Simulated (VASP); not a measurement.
# InP (R3m) in VASP: a series of runs

Runs on InP. Level: r2SCAN. Tasks: dielectric tensor.

All numbers are computed with VASP 6.6.1; they aren't measurements. Logs are shortened: lines on timing, memory, paths and dates and some standing lists are left out, and cuts for length are marked.

## (1) The cell of the first run

Symmetry: R3m, No. 160, trigonal system. Conventional cell: a = 4.094 Å, b = 4.094 Å, c = 10.353 Å, α = 90.00°, β = 90.00°, γ = 120.00°. In (site symmetry 3m) has 4 P at 2.53 to 2.55 Å within 3.3 Å. Within 3.3 Å of P (site symmetry 3m) lie 4 In at 2.53 to 2.55 Å.

## (2) Dielectric tensor, r2SCAN (epitaxial 111 strain -2.0%)

The input, INCAR:

```
PREC = Accurate
ENCUT = 520
EDIFF = 1E-8
ISMEAR = 0
SIGMA = 0.01
LREAL = False
LASPH = True
NELM = 80
ALGO = Normal
ISIF = 2
LWAVE = False
LCHARG = False
METAGGA = R2SCAN
LMIXTAU = True
LCALCEPS = True
```

The input, KPOINTS:

```
regular mesh
0
Gamma
  6 6 6
```

The input, POSCAR:

```
InP
1.0
    0.0626561245      2.9573680066      2.9573680066
    2.9573680066      0.0626561245      2.9573680066
    2.9573680066      2.9573680066      0.0626561245
In P
1 1
Direct
    0.0018189870      0.0018189870      0.0018189870
    0.2481810130      0.2481810130      0.2481810130
```

Potentials or basis: VASP PAW PBE potentials, release 64 (In_d, P).

On the command line:

```console
$ cat potpaw_PBE.64/In_d/POTCAR potpaw_PBE.64/P/POTCAR > POTCAR
$ mpirun -np 1 vasp_std > vasp.out
```

OUTCAR:

```text
PREC = Accurate
   ENCUT = 520
   EDIFF = 1E-8
   ISMEAR = 0
   LREAL = False
   LASPH = True
   NELM = 80
   ISIF = 2
   METAGGA = R2SCAN

 ion  position               nearest neighbor table
   1  0.002  0.002  0.002-   2 2.53   2 2.53   2 2.53   2 2.55
   2  0.248  0.248  0.248-   1 2.53   1 2.53   1 2.53   1 2.55

  LATTYP: Found a trigonal (rhomboedric) cell.
 ALAT       =     4.1828192458
 COS(alpha) =     0.5210695033

  Lattice vectors:

 A1 = (   0.0626561245,   2.9573680066,   2.9573680066)
 A2 = (   2.9573680066,   0.0626561245,   2.9573680066)
 A3 = (   2.9573680066,   2.9573680066,   0.0626561245)

Analysis of symmetry for initial positions (statically):
=====================================================================
 Subroutine PRICEL returns:
 Original cell was already a primitive cell.

 Routine SETGRP: Setting up the symmetry group for a
 trigonal (rhombohedral) supercell.

 Subroutine GETGRP returns: Found  6 space group operations
 (whereof  6 operations were pure point group operations)
 out of a pool of 12 trial point group operations.

The static configuration has the point symmetry C_3v.

Analysis of symmetry for dynamics (positions and initial velocities):
=====================================================================
 Subroutine PRICEL returns:
 Original cell was already a primitive cell.

 Routine SETGRP: Setting up the symmetry group for a
 trigonal (rhombohedral) supercell.

 Subroutine GETGRP returns: Found  6 space group operations
 (whereof  6 operations were pure point group operations)
 out of a pool of 12 trial point group operations.

The dynamic configuration has the point symmetry C_3v.

 Subroutine INISYM returns: Found  6 space group operations
 (whereof  6 operations are pure point group operations),
 and found     1 'primitive' translations

----------------------------------------------------------------------------------------

                                     Primitive cell

  volume of cell :      50.0867

  direct lattice vectors                    reciprocal lattice vectors
     0.062656124  2.957368007  2.957368007    -0.174539337  0.170918187  0.170918187
     2.957368007  0.062656124  2.957368007     0.170918187 -0.174539337  0.170918187
[... 138 lines left out ...]
 fundamental gap:   9994.8485304790
 Fermi energy:         5.2000936571

 k-point     1 :       0.0000    0.0000    0.0000
  band No.  band energies     occupation
      1      -9.6021      2.00000
      2      -9.6011      2.00000
      3      -9.5973      2.00000
      4      -9.4188      2.00000
      5      -9.4188      2.00000
      6      -6.9617      2.00000
      7       4.9106      2.00000
      8       5.1514      2.00000
      9       5.1515      2.00000
     10   10000.0000      0.00000
     11   10000.0000      0.00000
     12   10000.0000      0.00000
     13   10000.0000      0.00000
[... 354 lines left out ...]
  band No.  band energies     occupation
      1      -9.7853      2.00000
      2      -9.5197      2.00000
      3      -9.4904      2.00000
      4      -9.4513      2.00000
      5      -9.3945      2.00000
      6      -4.3902      2.00000
      7      -0.7071      2.00000
      8       2.0929      2.00000
      9       2.2335      2.00000
     10   10000.0000      0.00000
     11   10000.0000      0.00000
     12   10000.0000      0.00000
     13   10000.0000      0.00000

 [... further k-points ...]

------------------------ aborting loop because EDIFF is reached ----------------------------------------

            Ionic dipole moment: p[ion]=(     7.55872     7.55872     7.55872 ) |e| Angst

 Total electronic dipole moment: p[elc]=(    -0.07161    -0.07161    -0.04977 ) |e| Angst

 MACROSCOPIC STATIC DIELECTRIC TENSOR (including local field effects)
 ------------------------------------------------------
           9.059939     0.166288     0.166288
           0.166288     9.059939     0.166288
           0.166288     0.166288     9.059939
 ------------------------------------------------------

 PIEZOELECTRIC TENSOR (including local field effects) (e Angst)
          XX          YY          ZZ          XY          YZ          ZX
  --------------------------------------------------------------------------------
  x     0.14141    -0.08683    -0.08683    -0.00325    -2.46856    -0.00325
  y    -0.08683     0.14141    -0.08683    -0.00325    -0.00325    -2.46856
  z    -0.08683    -0.08683     0.14141    -2.46856    -0.00325    -0.00325

 PIEZOELECTRIC TENSOR (including local field effects) (C/m^2)
          XX          YY          ZZ          XY          YZ          ZX
  --------------------------------------------------------------------------------
  x     0.04523    -0.02777    -0.02777    -0.00104    -0.78965    -0.00104
  y    -0.02777     0.04523    -0.02777    -0.00104    -0.00104    -0.78965
  z    -0.02777    -0.02777     0.04523    -0.78965    -0.00104    -0.00104

 BORN EFFECTIVE CHARGES (including local field effects) (in |e|, cummulative output)
 ---------------------------------------------------------------------------------
 ion    1
    1     2.53593     0.03866     0.03866
    2     0.03866     2.53593     0.03866
    3     0.03866     0.03866     2.53593
 ion    2
    1    -2.53593    -0.03866    -0.03866
    2    -0.03866    -2.53593    -0.03866
    3    -0.03866    -0.03866    -2.53593

  FORCE on cell =-STRESS in cart. coord.  units (eV):
  Direction    XX          YY          ZZ          XY          YZ          ZX
  --------------------------------------------------------------------------------------
  -------------------------------------------------------------------------------------
  Total        0.6020033      0.6020033      0.6020033     -0.3214688     -0.3214688     -0.3214688
  in kB       19.2569286     19.2569286     19.2569286    -10.2831675    -10.2831675    -10.2831675
  external PRESSURE =      19.2569286 kB  Pullay stress =       0.0000000 kB

 VOLUME and BASIS-vectors are now :
 -----------------------------------------------------------------------------
  energy-cutoff  :      520.00
  volume of cell :       50.09
      direct lattice vectors                 reciprocal lattice vectors
     0.062656124  2.957368007  2.957368007    -0.174539337  0.170918187  0.170918187
     2.957368007  0.062656124  2.957368007     0.170918187 -0.174539337  0.170918187
     2.957368007  2.957368007  0.062656124     0.170918187  0.170918187 -0.174539337

 POSITION                                       TOTAL-FORCE (eV/Angst)
 -----------------------------------------------------------------------------------
      0.01087      0.01087      0.01087        -0.002317     -0.002317     -0.002317
      1.48348      1.48348      1.48348         0.002317      0.002317      0.002317
 -----------------------------------------------------------------------------------
    total drift:                               -0.000412     -0.000412     -0.000411

  FREE ENERGIE OF THE ION-ELECTRON SYSTEM (eV)
  ---------------------------------------------------
  free  energy   TOTEN  =       -32.2690315608 eV

  energy  without entropy=      -32.2690315608  energy(sigma->0) =      -32.26903156
```

Wall time 19 min (1 thread of Intel Xeon 6975P-C (Granite Rapids), shared host); peak memory 0.35 GiB.

Results:

```yaml
Band_gap_on_the_k_mesh: 1.08 eV
Electronic_dielectric_tensor_diagonal: 9.06
Born_charges_mean_of_the_diagonal: In +2.54; P -2.54 e
```

Electronic dielectric tensor:
```
9.06 0.17 0.17
0.17 9.06 0.17
0.17 0.17 9.06
```

Born effective charge tensors (e):
atom 1, In
```
2.54 0.04 0.04
0.04 2.54 0.04
0.04 0.04 2.54
```
atom 2, P
```
-2.54 -0.04 -0.04
-0.04 -2.54 -0.04
-0.04 -0.04 -2.54
```

Dipole moments of the cell (e·Å, modulo the quantum; the electronic one includes what the last applied field induces): ionic 7.559, 7.559, 7.559; electronic -0.072, -0.072, -0.050

Caveat: the cell differs from its parent crystal (epitaxial 111 strain -2.0%); the PAW data sets were made with another functional, which shifts forces and pressure a little; spin-orbit coupling is left out, which moves the levels of the heavy elements.

## (3) Dielectric tensor, r2SCAN (epitaxial 111 strain -1.0%)

The input, INCAR:

```
SYSTEM = InP
PREC = Accurate
ENCUT = 520
EDIFF = 1E-8
ISMEAR = 0
SIGMA = 0.01
LREAL = .False.
LASPH = .True.
NELM = 100
ALGO = Normal
ISIF = 2
LWAVE = .False.
LCHARG = .False.
METAGGA = R2SCAN
LMIXTAU = .True.
LCALCEPS = .True.
```

The input, KPOINTS:

```
regular mesh
0
Gamma
  6 6 6
  0 0 0
```

The input, POSCAR:

```
InP
1.0
    0.0304948676      2.9547446261      2.9547446261
    2.9547446261      0.0304948676      2.9547446261
    2.9547446261      2.9547446261      0.0304948676
In P
1 1
Direct
    0.0008707381      0.0008707381      0.0008707381
    0.2491292619      0.2491292619      0.2491292619
```

Potentials or basis: VASP PAW PBE potentials, release 64 (In_d, P).

On the command line:

```console
$ cat potpaw_PBE.64/In_d/POTCAR potpaw_PBE.64/P/POTCAR > POTCAR
$ mpirun -np 1 vasp_std > vasp.out
```

OUTCAR:

```text
SYSTEM = InP
   PREC = Accurate
   ENCUT = 520
   EDIFF = 1E-8
   ISMEAR = 0
   LREAL = .False.
   LASPH = .True.
   NELM = 100
   ISIF = 2
   METAGGA = R2SCAN

 ion  position               nearest neighbor table
   1  0.001  0.001  0.001-   2 2.54   2 2.54   2 2.54   2 2.55
   2  0.249  0.249  0.249-   1 2.54   1 2.54   1 2.54   1 2.55

  LATTYP: Found a trigonal (rhomboedric) cell.
 ALAT       =     4.1787511948
 COS(alpha) =     0.5102934669

  Lattice vectors:

 A1 = (   0.0304948676,   2.9547446261,   2.9547446261)
 A2 = (   2.9547446261,   0.0304948676,   2.9547446261)
 A3 = (   2.9547446261,   2.9547446261,   0.0304948676)

Analysis of symmetry for initial positions (statically):
=====================================================================
 Subroutine PRICEL returns:
 Original cell was already a primitive cell.

 Routine SETGRP: Setting up the symmetry group for a
 trigonal (rhombohedral) supercell.

 Subroutine GETGRP returns: Found  6 space group operations
 (whereof  6 operations were pure point group operations)
 out of a pool of 12 trial point group operations.

The static configuration has the point symmetry C_3v.

Analysis of symmetry for dynamics (positions and initial velocities):
=====================================================================
 Subroutine PRICEL returns:
 Original cell was already a primitive cell.

 Routine SETGRP: Setting up the symmetry group for a
 trigonal (rhombohedral) supercell.

 Subroutine GETGRP returns: Found  6 space group operations
 (whereof  6 operations were pure point group operations)
 out of a pool of 12 trial point group operations.

The dynamic configuration has the point symmetry C_3v.

 Subroutine INISYM returns: Found  6 space group operations
 (whereof  6 operations are pure point group operations),
 and found     1 'primitive' translations

----------------------------------------------------------------------------------------

                                     Primitive cell

  volume of cell :      50.7942

  direct lattice vectors                    reciprocal lattice vectors
     0.030494868  2.954744626  2.954744626    -0.171861830  0.170106224  0.170106224
     2.954744626  0.030494868  2.954744626     0.170106224 -0.171861830  0.170106224
     2.954744626  2.954744626  0.030494868     0.170106224  0.170106224 -0.171861830

  length of vectors
     4.178751195  4.178751195  4.178751195     0.295649698  0.295649698  0.295649698

  position of ions in fractional coordinates (direct lattice)
     0.000870738  0.000870738  0.000870738
     0.249129262  0.249129262  0.249129262

  ion indices of the primitive-cell ions
   primitive index   ion index
                 1           1
                 2           2

----------------------------------------------------------------------------------------

 KPOINTS: regular mesh

Automatic generation of k-mesh.
 Grid dimensions read from file:
 generate k-points for:    6    6    6

 Generating k-lattice:

  Cartesian coordinates                     Fractional coordinates (reciprocal lattice)
[... 83 lines left out ...]
  Thomas-Fermi vector in A             =   2.295097
   LORBIT       =      0    0 simple, 1 ext, 2 COOP (PROOUT), +10 PAW based schemes
   METAGGA = R2SCAN    functional components
   LHFCALC =     F    Hartree Fock is set to
   AEXX    =    0.0000 exact exchange contribution
   IVDW    =     0    specifies the selected vdW correction
   LEPSILON=     F    determine dielectric tensor
   LRPA    =     F    only Hartree local field effects (RPA)
   LRPA       =     F
 non-spin polarized calculation
 Gauss-broadening in eV      SIGMA  =   0.01
  energy-cutoff  :      520.00
  volume of cell :       50.79
 maximum number of plane-waves:      1380
   NGX = 15   NGY = 15   NGZ = 15

 number of electron      18.0000004 magnetization

 Free energy of the ion-electron system (eV)
  ---------------------------------------------------
  ext. energy  EPLUGINS =         0.00000000
  ---------------------------------------------------
  free energy    TOTEN  =       -32.28379088 eV

  energy without entropy =      -32.28379088  energy(sigma->0) =      -32.28379088

 E-fermi :   5.0021     XC(G=0):  -9.8374

 val. band max:        4.9537157253   @ k =   0.0000   0.0000   0.0000
 cond. band min:   10000.0000000000   @ k =   0.0000   0.0000   0.0000
 fundamental gap:   9995.0462842747
 Fermi energy:         5.0020770555

 k-point     1 :       0.0000    0.0000    0.0000
  band No.  band energies     occupation
      1      -9.7284      2.00000
      2      -9.7274      2.00000
      3      -9.7252      2.00000
      4      -9.5529      2.00000
      5      -9.5529      2.00000
      6      -7.0189      2.00000
      7       4.8439      2.00000
      8       4.9537      2.00000
      9       4.9537      2.00000
     10   10000.0000      0.00000
     11   10000.0000      0.00000
     12   10000.0000      0.00000
     13   10000.0000      0.00000
[... 354 lines left out ...]
  band No.  band energies     occupation
      1      -9.9031      2.00000
      2      -9.6498      2.00000
      3      -9.6227      2.00000
      4      -9.5837      2.00000
      5      -9.5299      2.00000
      6      -4.5161      2.00000
      7      -0.8040      2.00000
      8       2.0275      2.00000
      9       2.1020      2.00000
     10   10000.0000      0.00000
     11   10000.0000      0.00000
     12   10000.0000      0.00000
     13   10000.0000      0.00000

 [... further k-points ...]

------------------------ aborting loop because EDIFF is reached ----------------------------------------

            Ionic dipole moment: p[ion]=(     7.46636     7.46636     7.46636 ) |e| Angst

 Total electronic dipole moment: p[elc]=(    -0.02908    -0.02908    -0.00649 ) |e| Angst

 MACROSCOPIC STATIC DIELECTRIC TENSOR (including local field effects)
 ------------------------------------------------------
           9.136581     0.086290     0.086290
           0.086290     9.136581     0.086290
           0.086290     0.086290     9.136581
 ------------------------------------------------------

 PIEZOELECTRIC TENSOR (including local field effects) (e Angst)
          XX          YY          ZZ          XY          YZ          ZX
  --------------------------------------------------------------------------------
  x     0.07353    -0.03297    -0.03297    -0.00513    -2.52254    -0.00513
  y    -0.03297     0.07353    -0.03297    -0.00513    -0.00513    -2.52254
  z    -0.03297    -0.03297     0.07353    -2.52254    -0.00513    -0.00513

 PIEZOELECTRIC TENSOR (including local field effects) (C/m^2)
          XX          YY          ZZ          XY          YZ          ZX
  --------------------------------------------------------------------------------
  x     0.02319    -0.01040    -0.01040    -0.00162    -0.79567    -0.00162
  y    -0.01040     0.02319    -0.01040    -0.00162    -0.00162    -0.79567
  z    -0.01040    -0.01040     0.02319    -0.79567    -0.00162    -0.00162

 BORN EFFECTIVE CHARGES (including local field effects) (in |e|, cummulative output)
 ---------------------------------------------------------------------------------
 ion    1
    1     2.55306     0.01824     0.01824
    2     0.01824     2.55306     0.01824
    3     0.01824     0.01824     2.55306
 ion    2
    1    -2.55306    -0.01824    -0.01824
    2    -0.01824    -2.55306    -0.01824
    3    -0.01824    -0.01824    -2.55306

  FORCE on cell =-STRESS in cart. coord.  units (eV):
  Direction    XX          YY          ZZ          XY          YZ          ZX
  --------------------------------------------------------------------------------------
  -------------------------------------------------------------------------------------
  Total        0.2825638      0.2825638      0.2825638     -0.1549334     -0.1549334     -0.1549334
  in kB        8.9127739      8.9127739      8.9127739     -4.8869885     -4.8869885     -4.8869885
  external PRESSURE =       8.9127739 kB  Pullay stress =       0.0000000 kB

 VOLUME and BASIS-vectors are now :
 -----------------------------------------------------------------------------
  energy-cutoff  :      520.00
  volume of cell :       50.79
      direct lattice vectors                 reciprocal lattice vectors
     0.030494868  2.954744626  2.954744626    -0.171861830  0.170106224  0.170106224
     2.954744626  0.030494868  2.954744626     0.170106224 -0.171861830  0.170106224
     2.954744626  2.954744626  0.030494868     0.170106224  0.170106224 -0.171861830

 POSITION                                       TOTAL-FORCE (eV/Angst)
 -----------------------------------------------------------------------------------
      0.00517      0.00517      0.00517        -0.001299     -0.001299     -0.001299
      1.47982      1.47982      1.47982         0.001299      0.001299      0.001299
 -----------------------------------------------------------------------------------
    total drift:                               -0.000735     -0.000735     -0.000735

  FREE ENERGIE OF THE ION-ELECTRON SYSTEM (eV)
  ---------------------------------------------------
  free  energy   TOTEN  =       -32.2837908783 eV

  energy  without entropy=      -32.2837908783  energy(sigma->0) =      -32.28379088
```

stdout:

```text
POSCAR found type information on POSCAR InP
 POSCAR found :  2 types and       2 ions
 scaLAPACK will be used
 -----------------------------------------------------------------------------
|                                                                             |
[... 109 lines left out ...]

 final diagonalization occupied
 p_tot=(  0.744E+01  0.744E+01  0.744E+01 )
 p_tot=(  0.744E+01  0.744E+01  0.744E+01 )
dp_tot=(  0.000E+00  0.000E+00  0.000E+00 )  diag[e(oo)]=(    ---    1.00000    ---   )
 p_tot=(  0.744E+01  0.744E+01  0.744E+01 )
dp_tot=(  0.713E-05  0.564E-02  0.513E-05 )  diag[e(oo)]=(    ---    3.00976    ---   )
 p_tot=(  0.744E+01  0.745E+01  0.744E+01 )
dp_tot=(  0.914E-04  0.118E-01  0.871E-04 )  diag[ [...]
```

Wall time 23 min (1 thread of Intel Xeon 6975P-C (Granite Rapids), shared host); peak memory 0.35 GiB.

Results:

* Band gap on the k mesh: 1.07 eV
* Electronic dielectric tensor (diagonal): 9.14
* Born charges (mean of the diagonal): In +2.55; P -2.55 e

Electronic dielectric tensor:
```
9.14 0.09 0.09
0.09 9.14 0.09
0.09 0.09 9.14
```

Born effective charge tensors (e):
atom 1, In
```
2.55 0.02 0.02
0.02 2.55 0.02
0.02 0.02 2.55
```
atom 2, P
```
-2.55 -0.02 -0.02
-0.02 -2.55 -0.02
-0.02 -0.02 -2.55
```

Dipole moments of the cell (e·Å, modulo the quantum; the electronic one includes what the last applied field induces): ionic 7.466, 7.466, 7.466; electronic -0.029, -0.029, -0.006

Caveat: the cell differs from its parent crystal (epitaxial 111 strain -1.0%); the PAW data sets were made with another functional, which shifts forces and pressure a little; spin-orbit coupling is left out, which moves the levels of the heavy elements.

[end of part 1 of 2]

Where the log of VASP gives a gap of about 10000 eV, its empty bands hold a placeholder energy. The results here don't use that gap.

A second look at the settings:

There is a warning in the output of some of the VASP runs behind these results:

```
One or more components of EFIELD_PEAD are too large for comfort. In
all probability, you are too near to the onset of Zener tunneling.
Possible SOLUTIONS:
) Choose a smaller electric field.
) Use a less dense grid of k-points.
```

The finite field is too strong for this gap and k mesh. Near the onset of Zener tunnelling the polarised state is no longer stable, and the response needn't be linear. A weaker field also needs a tight EDIFF, as the signal shrinks with it.

The runs in the next table were repeated with the change shown and all else as before. The warning no longer appears. No other runs are compared here.

| run | change | quantity | first run | second run |
| --- | --- | --- | --- | --- |
| InP, r2SCAN, 6×6×6 mesh, input cell of 25.40 Å³ per atom | EFIELD_PEAD default → 0.002 0.002 0.002 | electronic dielectric constant, mean of the diagonal | 9.14 | 9.01 |
| InP, r2SCAN, 6×6×6 mesh, input cell of 25.04 Å³ per atom | EFIELD_PEAD default → 0.002 0.002 0.002 | electronic dielectric constant, mean of the diagonal | 9.06 | 8.95 |

The weaker fields' signals are nearer the noise of the electronic convergence, so the differences are a guide to the uncertainty rather than corrections.

All runs used VASP 6.6.1, the later ones in a build with local bug fixes that don't change this comparison. The second runs took 15 min to 37 min each on one core of an Intel Xeon, on a shared host.
